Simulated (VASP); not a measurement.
# Fe (P6_3/mmc) in VASP: notebook

Fe is run at these levels: LDA; tasks: single point, relaxation of cell and atoms.

Everything below comes from runs of VASP 6.6.1. Logs are shortened: lines on timing, memory, paths and dates and some standing lists are left out, and cuts for length are marked.

## 1. The cell of the first run

It takes space group P6_3/mmc (No. 194, hexagonal). The conventional cell has a = 2.489 Å, b = 2.489 Å, c = 8.012 Å, α = 90.00°, β = 90.00°, γ = 120.00°. Fe (site symmetry -3m) has 12 Fe at 2.47 to 2.49 Å within 3.3 Å. Fe (site symmetry -6m2) has 12 Fe at 2.47 to 2.49 Å within 3.3 Å.

This isn't the form of Fe at room conditions, which is bcc.

## 2. Single point, LDA (10.75 Å³/atom)

File INCAR:

```
PREC = Accurate
ENCUT = 520
EDIFF = 1E-6
ISMEAR = -1
SIGMA = 0.1
LREAL = False
LASPH = True
NELM = 60
ALGO = Normal
ISIF = 2
LWAVE = False
LCHARG = False
GGA = CA
NBANDS = 24
```

File KPOINTS:

```
regular mesh
0
Gamma
  17 17 5
```

File POSCAR:

```
Fe
1.0
    2.4894978662      0.0000000000      0.0000000000
   -1.2447489331      2.1559683948      0.0000000000
    0.0000000000      0.0000000000      8.0121345064
Fe
4
Direct
    1.0000000000      0.0000000000      0.0000000000
    1.0000000000      0.0000000000      0.5000000000
    0.3333333333      0.6666666667      0.2500000000
    0.6666666667      0.3333333333      0.7500000000
```

Potentials or basis: VASP PAW LDA potentials, release 64 (Fe).

Started as:

```bash
$ cat potpaw_LDA.64/Fe/POTCAR > POTCAR
$ mpirun -np 1 vasp_std > vasp.out
```

OUTCAR:

```text
PREC = Accurate
   ENCUT = 520
   EDIFF = 1E-6
   ISMEAR = -1
   LREAL = False
   LASPH = True
   NELM = 60
   ISIF = 2
   GGA = CA

 ion  position               nearest neighbor table
   1  0.000  0.000  0.000-   3 2.47   4 2.47   4 2.47   3 2.47   4 2.47   3 2.47
   2  0.000  0.000  0.500-   3 2.47   4 2.47   4 2.47   3 2.47   4 2.47   3 2.47
   3  0.333  0.667  0.250-   1 2.47   2 2.47   1 2.47   2 2.47   1 2.47   2 2.47
   4  0.667  0.333  0.750-   1 2.47   2 2.47   1 2.47   2 2.47   1 2.47   2 2.47

  LATTYP: Found a hexagonal cell.
 ALAT       =     2.4894978662
 C/A-ratio  =     3.2183737191

  Lattice vectors:

 A1 = (   2.4894978662,   0.0000000000,   0.0000000000)
 A2 = (  -1.2447489331,   2.1559683948,   0.0000000000)
 A3 = (   0.0000000000,   0.0000000000,   8.0121345064)

Analysis of symmetry for initial positions (statically):
=====================================================================
 Subroutine PRICEL returns:
 Original cell was already a primitive cell.

 Routine SETGRP: Setting up the symmetry group for a
 hexagonal supercell.

 Subroutine GETGRP returns: Found 24 space group operations
 (whereof 12 operations were pure point group operations)
 out of a pool of 24 trial point group operations.

The static configuration has the point symmetry D_3d.
 The point group associated with its full space group is D_6h.

Analysis of symmetry for dynamics (positions and initial velocities):
=====================================================================
 Subroutine PRICEL returns:
 Original cell was already a primitive cell.

 Routine SETGRP: Setting up the symmetry group for a
 hexagonal supercell.

 Subroutine GETGRP returns: Found 24 space group operations
 (whereof 12 operations were pure point group operations)
 out of a pool of 24 trial point group operations.

The dynamic configuration has the point symmetry D_3d.
 The point group associated with its full space group is D_6h.

 Subroutine INISYM returns: Found 24 space group operations
 (whereof 12 operations are pure point group operations),
 and found     1 'primitive' translations

----------------------------------------------------------------------------------------

                                     Primitive cell

  volume of cell :      43.0034

  direct lattice vectors                    reciprocal lattice vectors
     2.489497866  0.000000000  0.000000000     0.401687430  0.231914346  0.000000000
    -1.244748933  2.155968395  0.000000000     0.000000000  0.463828692  0.000000000
     0.000000000  0.000000000  8.012134506     0.000000000  0.000000000  0.124810685

  length of vectors
     2.489497866  2.489497866  8.012134506     0.463828692  0.463828692  0.124810685

  position of ions in fractional coordinates (direct lattice)
     0.000000000  0.000000000  0.000000000
     0.000000000  0.000000000  0.500000000
     0.333333333  0.666666667  0.250000000
     0.666666667  0.333333333  0.750000000

  ion indices of the primitive-cell ions
   primitive index   ion index
                 1           1
                 2           2
                 3           3
                 4           4

----------------------------------------------------------------------------------------

 KPOINTS: regular mesh

Automatic generation of k-mesh.
 Grid dimensions read from file:
 generate k-points for:   17   17    5

 Generating k-lattice:

  Cartesian coordinates                     Fractional coordinates (reciprocal lattice)
     0.023628672  0.013642020  0.000000000     0.058823529  0.000000000  0.000000000
     0.000000000  0.027284041  0.000000000     0.000000000  0.058823529  0.000000000
     0.000000000  0.000000000  0.024962137     0.000000000  0.000000000  0.200000000

  Length of vectors
     0.027284041  0.027284041  0.024962137

  Shift w.r.t. Gamma in fractional coordinates (k-lattice)
     0.000000000  0.000000000  0.000000000

 Subroutine IBZKPT returns following result:
 ===========================================

 Found     99 irreducible k-points:

 Following reciprocal coordinates:
            Coordinates               Weight
  0.000000  0.000000  0.000000      1.000000
  0.058824  0.000000  0.000000      6.000000
  0.117647  0.000000  0.000000      6.000000
  0.176471 -0.000000  0.000000      6.000000
  0.235294  0.000000  0.000000      6.000000
  0.294118 -0.000000  0.000000      6.000000
[... 16 lines left out ...]
  0.411765  0.117647  0.000000     12.000000
  0.176471  0.176471  0.000000      6.000000
 [... further k-points ...]
   k-points           NKPTS =     99   k-points in BZ     NKDIM =     99   number of bands    NBANDS=     24
   number of dos      NEDOS =    301   number of ions     NIONS =      4
   total plane-waves  NPLWV =  24000
   dimension x,y,z NGX =    20 NGY =   20 NGZ =   60
   dimension x,y,z NGXF=    40 NGYF=   40 NGZF=  120
   ions per type =               4
   NGX,Y,Z   is equivalent  to a cutoff of  13.36, 13.36, 12.45 a.u.
   NGXF,Y,Z  is equivalent  to a cutoff of  26.71, 26.71, 24.90 a.u.
 SYSTEM =  unknown system
   PREC   = accura    normal or accurate (medium, high low for compatibility)
   ISTART =      0    job   : 0-new  1-cont  2-samecut
   ICHARG =      2    charge: 1-file 2-atom 10-const
   ISPIN  =      1    spin polarized calculation?
   LNONCOLLINEAR =      F non collinear calculations
   LSORBIT =      F    spin-orbit coupling
   LASPH  =      T    aspherical Exc in radial PAW
   ENCUT  =  520.0 eV  38.22 Ry    6.18 a.u.   4.63  4.63 14.90*2*pi/ulx,y,z
   NELM   =     60;   NELMIN=  2; NELMDL= -5     # of ELM steps
   EDIFF  = 0.1E-05   stopping-criterion for ELM
   LREAL  =      F    real-space projection
   EDIFFG = 0.1E-04   stopping-criterion for IOM
   NSW    =      0    number of steps for IOM
   IBRION =     -1    ionic relax: 0-MD 1-quasi-New 2-CG
   NFREE  =      0    steps in history (QN), initial steepest desc. (CG)
   ISIF   =      2    stress and relaxation
   ISYM   =      2    0-nonsym 1-usesym 2-fastsym
   POTIM  = 0.5000    time-step for ionic-motion
   TEBEG  =    0.0;   TEEND  =   0.0 temperature during run
   PSTRESS=    0.0 pullay stress
   NELECT =      32.0000    total number of electrons
   NUPDOWN=      -1.0000    fix difference up-down
   EMIN   =  10.00;   EMAX   =-10.00  energy-range for DOS
   EFERMI =   0.00;   METHOD = LEGACY
   ISMEAR =    -1;   SIGMA  =   0.10  broadening in eV -4-tet -1-fermi 0-gaus
   EFERMI_NEDOS =   21; number of points for ismear=-14 and -15
   IALGO  =     38    algorithm
   IMIX   =      4    mixing-type and parameters
     AMIX     =   0.40;   BMIX     =  1.00
     AMIX_MAG =   1.60;   BMIX_MAG =  1.00
  volume/ion in A,a.u.               =      10.75        72.55
  Fermi-wavevector in a.u.,A,eV,Ry     =   1.483511  2.803429 29.943758  2.200804
  Thomas-Fermi vector in A             =   2.597163
   LORBIT       =      0    0 simple, 1 ext, 2 COOP (PROOUT), +10 PAW based schemes
   GGA     = CA    functional components
   LHFCALC =     F    Hartree Fock is set to
   AEXX    =    0.0000 exact exchange contribution
   IVDW    =     0    specifies the selected vdW correction
   LEPSILON=     F    determine dielectric tensor
   LRPA    =     F    only Hartree local field effects (RPA)
 non-spin polarized calculation
  energy-cutoff  :      520.00
  volume of cell :       43.00
 maximum number of plane-waves:      1174
 NGX is ok and might be reduce to    20
   NGX =  9   NGY =  9   NGZ = 29

 number of electron      32.0000010 magnetization

 Free energy of the ion-electron system (eV)
  ---------------------------------------------------
  ext. energy  EPLUGINS =         0.00000000
  ---------------------------------------------------
  free energy    TOTEN  =       -37.01906129 eV

  energy without entropy =      -36.77922157  energy(sigma->0) =      -36.89914143

 E-fermi :   6.1377     XC(G=0): -13.7653

 val. band max:        6.1376127408   @ k =   0.1765  -0.0000   0.2000
 cond. band min:       6.1384363908   @ k =   0.2941   0.1176   0.4000
 fundamental gap:      0.0008236501
 Fermi energy:         6.1376991076

 k-point     1 :       0.0000    0.0000    0.0000
  band No.  band energies     occupation
      1      -2.4032      2.00000
      2      -0.1042      2.00000
      3      -0.0972      2.00000
      4       1.5322      2.00000
      5       4.1539      2.00000
      6       4.1544      2.00000
[... 16 lines left out ...]
     23       6.9683      0.00049
     24       6.9683      0.00049

 k-point     2 :       0.0588    0.0000    0.0000
  band No.  band energies     occupation
      1      -2.2782      2.00000
      2       0.0030      2.00000
      3       0.0096      2.00000
      4       1.6184      2.00000
      5       4.0441      2.00000
      6       4.1015      2.00000
[... 16 lines left out ...]
     23       6.9772      0.00045
     24       7.7735      0.00000

 k-point     3 :       0.1176    0.0000    0.0000
  band No.  band energies     occupation
      1      -1.9104      2.00000
      2       0.3091      2.00000
      3       0.3142      2.00000
      4       1.8592      2.00000
      5       3.8140      2.00000
      6       3.9670      2.00000
[... 16 lines left out ...]
     23       7.0025      0.00035
     24       8.8701      0.00000
[... 514 lines left out ...]
 k-point    23 :       0.4118    0.1176    0.0000
  band No.  band energies     occupation
      1       1.7453      2.00000
      2       1.7592      2.00000
      3       2.1927      2.00000
      4       2.6181      2.00000
      5       2.9962      2.00000
      6       3.0049      2.00000
[... 16 lines left out ...]
     23       9.9545      0.00000
     24      11.3538      0.00000

 k-point    24 :       0.1765    0.1765    0.0000
  band No.  band energies     occupation
      1       0.5312      2.00000
      2       1.8222      2.00000
      3       1.8247      2.00000
      4       2.8904      2.00000
      5       3.0209      2.00000
      6       3.1981      2.00000
[... 16 lines left out ...]
     23       7.8195      0.00000
     24      13.0048      0.00000

 [... further k-points ...]

------------------------ aborting loop because EDIFF is reached ----------------------------------------

  FORCE on cell =-STRESS in cart. coord.  units (eV):
  Direction    XX          YY          ZZ          XY          YZ          ZX
  --------------------------------------------------------------------------------------
  -------------------------------------------------------------------------------------
  Total       -8.0209090     -8.0209090     -8.2094160      0.0000000      0.0000000      0.0000000
  in kB     -298.8352275   -298.8352275   -305.8584374      0.0000000      0.0000000      0.0000000
  external PRESSURE =    -301.1762974 kB  Pullay stress =       0.0000000 kB

 VOLUME and BASIS-vectors are now :
 -----------------------------------------------------------------------------
  energy-cutoff  :      520.00
  volume of cell :       43.00
      direct lattice vectors                 reciprocal lattice vectors
     2.489497866  0.000000000  0.000000000     0.401687430  0.231914346  0.000000000
    -1.244748933  2.155968395  0.000000000     0.000000000  0.463828692  0.000000000
     0.000000000  0.000000000  8.012134506     0.000000000  0.000000000  0.124810685

 POSITION                                       TOTAL-FORCE (eV/Angst)
 -----------------------------------------------------------------------------------
      0.00000      0.00000      0.00000        -0.000000      0.000000      0.000000
      0.00000      0.00000      4.00607        -0.000000      0.000000      0.000000
     -0.00000      1.43731      2.00303         0.000000     -0.000000      0.000000
      1.24475      0.71866      6.00910        -0.000000      0.000000     -0.000000
 -----------------------------------------------------------------------------------
    total drift:                                0.000000     -0.000000      0.000000

  FREE ENERGIE OF THE ION-ELECTRON SYSTEM (eV)
  ---------------------------------------------------
  free  energy   TOTEN  =       -37.0190612860 eV

  energy  without entropy=      -36.7792215678  energy(sigma->0) =      -36.89914143
```

It took 1.9 min on 1 thread of Intel Xeon 8259CL, shared host; peak memory 0.19 GiB.

Results:

```
Free energy            : -37.0191 eV
Pressure               : -30.1 GPa
Band gap on the k mesh : zero (bands 16 and 17 overlap by 1.60 eV)
```

Stress tensor (GPa, compression positive):
```
-29.88   0.00   0.00
  0.00 -29.88   0.00
  0.00   0.00 -30.59
```

Caveat: the cell stands under tension; the run has no spin polarisation. Spin polarisation is off, so any magnetic state and its effect on volume and gap are missing.

## 3. Single point, LDA

This run uses another cell than the first one, of 9.60 Å³/atom.

File INCAR:

```
SYSTEM = Fe
PREC = Accurate ; ENCUT = 520
EDIFF = 1E-6 ; ISMEAR = -1
SIGMA = 0.1 ; LREAL = .FALSE.
LASPH = .TRUE. ; NELM = 60
ALGO = Normal ; ISIF = 2
LWAVE = .FALSE. ; LCHARG = .FALSE.
NBANDS = 24
```

File KPOINTS:

```
regular mesh
0
G
  20 20 6
  0 0 0
```

File POSCAR:

```
Fe
1.0
    2.3972081792      0.0000000000      0.0000000000
   -1.1986040896      2.0760431813      0.0000000000
    0.0000000000      0.0000000000      7.7151118029
Fe
4
Direct
    1.0000000000      0.0000000000      0.0000000000
    1.0000000000      0.0000000000      0.5000000000
    0.3333333333      0.6666666667      0.2500000000
    0.6666666667      0.3333333333      0.7500000000
```

Potentials or basis: VASP PAW LDA potentials, release 64 (Fe).

Started as:

```bash
$ cat potpaw_LDA.64/Fe/POTCAR > POTCAR
$ mpirun -np 1 vasp_std > vasp.out
```

It took 3.2 min on 1 thread of Intel Xeon 8259CL, shared host; peak memory 0.23 GiB.

It converged, with:

| Item | Value |
| --- | --- |
| Free energy | -37.5021 eV |
| Pressure | -0.3 GPa |
| Band gap on the k mesh | zero (bands 16 and 17 overlap by 1.87 eV) |

Stress tensor (GPa, compression positive):
```
-0.24  0.00  0.00
 0.00 -0.24  0.00
 0.00  0.00 -0.38
```

Levels at points of the mesh, in eV from the Fermi level:
```csv
k point,band 13,band 14,band 15,band 16,band 17,band 18,band 19,band 20
"(0.00, 0.00, 0.00)",-1.54,-1.46,-1.46,-0.52,-0.52,-0.02,-0.02,0.38
"(0.50, 0.00, 0.00)",-0.61,0.97,1.01,1.01,1.10,1.10,1.22,1.27
"(0.00, 0.00, 0.50)",-1.68,-1.68,-1.21,-1.21,-0.24,-0.24,-0.24,-0.24
"(0.50, 0.00, 0.50)",-0.42,-0.42,0.57,0.57,1.03,1.03,1.21,1.21
```

Caveat: the run has no spin polarisation. Spin polarisation is off, so any magnetic state and its effect on volume and gap are missing.

## 4. Relaxation of cell and atoms, LDA

This run uses another cell than the first one, of 11.78 Å³/atom.

File INCAR:

```
ALGO = Normal
EDIFF = 1E-7
EDIFFG = -0.01
ENCUT = 600
GGA = CA
IBRION = 2
ISIF = 3
ISMEAR = -1
LASPH = True
LCHARG = False
LREAL = False
LWAVE = False
NELM = 100
NSW = 80
PREC = Accurate
SIGMA = 0.1
```

File KPOINTS:

```
k-points
0
Gamma
  14 14 4
```

File POSCAR:

```
Fe
1.0
    2.5537576109      0.0000000000      0.0000000000
   -1.2768788055      2.2116189662      0.0000000000
    0.0000000000      0.0000000000      8.3405723573
Fe
4
Direct
    0.0000000000      0.0000000000      0.0000000000
    0.0000000000      0.0000000000      0.5000000000
    0.3333333333      0.6666666667      0.2500000000
    0.6666666667      0.3333333333      0.7500000000
```

Started as:

```bash
$ cat potpaw_LDA.64/Fe/POTCAR > POTCAR
$ mpirun -np 1 vasp_std > vasp.out
```

Run time: 10 min. Hardware: 1 thread of Intel Xeon 8259CL, shared host; peak memory 0.21 GiB.

It converged, with:

```
Free energy                           : -37.5046 eV
Relaxed volume                        : 9.59 Å³/atom
Relaxed cell                          : a = 2.396 Å, b = 2.396 Å, c = 7.712 Å, α = 90.00°, β = 90.00°, γ = 120.00°
Space group after relaxing (to 0.1 Å) : P6_3/mmc (No. 194)
Pressure after relaxing               : 0.0 GPa
```

Final structure:
```
Fe
1.0
     2.39649    0.00000    0.00000
    -1.19824    2.07542    0.00000
     0.00000    0.00000    7.71151
Fe
4
Cartesian
  0.0000 0.0000 0.0000
  0.0000 0.0000 3.8558
  0.0000 1.3836 1.9279
  1.1982 0.6918 5.7836
```

Levels at points of the mesh, in eV from the Fermi level:
```
           k point  band 12  band 13  band 14  band 15  band 16  band 17  band 18  band 19  band 20
(0.00, 0.00, 0.00)    -1.54    -1.54    -1.46    -1.46    -0.51    -0.51    -0.02    -0.02     0.42
(0.50, 0.00, 0.00)    -0.64    -0.61     0.97     1.01     1.02     1.10     1.11     1.23     1.27
(0.00, 0.00, 0.50)    -1.68    -1.68    -1.68    -1.20    -1.20    -0.24    -0.24    -0.24    -0.24
(0.50, 0.00, 0.50)    -1.06    -0.42    -0.42     0.57     0.57     1.04     1.04     1.22     1.22
```

Caveat: the volume moved by over 15 % at a fixed basis, so the end points are rough; the highest band isn't always empty, so the run may have too few bands; the run has no spin polarisation. Spin polarisation is off, so any magnetic state and its effect on volume and gap are missing.

## 5. The runs side by side

```tsv
task	cell	k mesh	cutoff (eV)	gap on the mesh (eV)	pressure (GPa)
single point	a = 2.489, b = 2.489, c = 8.012 Å, angles 90.0, 90.0, 120.0°, 4 atoms	17 × 17 × 5	520	none	-30.1
single point	a = 2.397, b = 2.397, c = 7.715 Å, angles 90.0, 90.0, 120.0°, 4 atoms	20 × 20 × 6	520	none	-0.3
relaxation of cell and atoms	relaxed from a = 2.554, b = 2.554, c = 8.341 Å, angles 90.0, 90.0, 120.0°, 4 atoms	14 × 14 × 4	600	-	0.0
```

Alike in all rows: level LDA; potentials or basis VASP PAW LDA potentials, release 64 (Fe); no spin polarisation; smearing fermi-dirac 0.1 eV.

Caveats: the run has no spin polarisation; the cell stands under tension (at least some runs); the volume moved by over 15 % at a fixed basis, so the end points are rough (at least some runs); the highest band isn't always empty, so the run may have too few bands (at least some runs).

Total energies depend on the potentials used, so only differences within one code and one set of settings carry meaning.

A closer look at the VASP input:

There is a warning in the output of one of the VASP runs behind these results (Fe, LDA, 14×14×4 mesh):

```
Your highest band is occupied at some k-points! Unless you are
performing a calculation for an insulator or semiconductor, without
unoccupied bands, you have included TOO FEW BANDS!! Please increase
the parameter NBANDS in file INCAR to ensure that the highest band
is unoccupied at all k-points. It is always recommended to include
a few unoccupied bands to accelerate the convergence of
molecular-dynamics runs (even for insulators or semiconductors),
since the presence of unoccupied bands improves wavefunction
prediction and helps to suppress 'band-crossings'.
```

With 20 bands the highest one wasn't always empty. A run without an empty band can't tell whether further states should be occupied, and if they should, its results are off.

So the calculation was run again with this line in the INCAR, all else as before:

```
NBANDS = 28
```

The warning no longer appears.

|  | first run | second run |
| --- | --- | --- |
| energy per atom, σ → 0 (eV) | -9.3505 | -9.3504 |
| relaxed volume per atom (Å³) | 9.59 | 9.59 |
| relaxed length of the first cell vector (Å) | 2.396 | 2.396 |
| relaxed length of the third cell vector (Å) | 7.712 | 7.711 |

Here the values hardly move, which could only be known by checking.

Both runs used VASP 6.6.1, the later one in a build with local bug fixes. The second took 235 s on one core of an Intel Xeon 6975P-C, on a shared host.
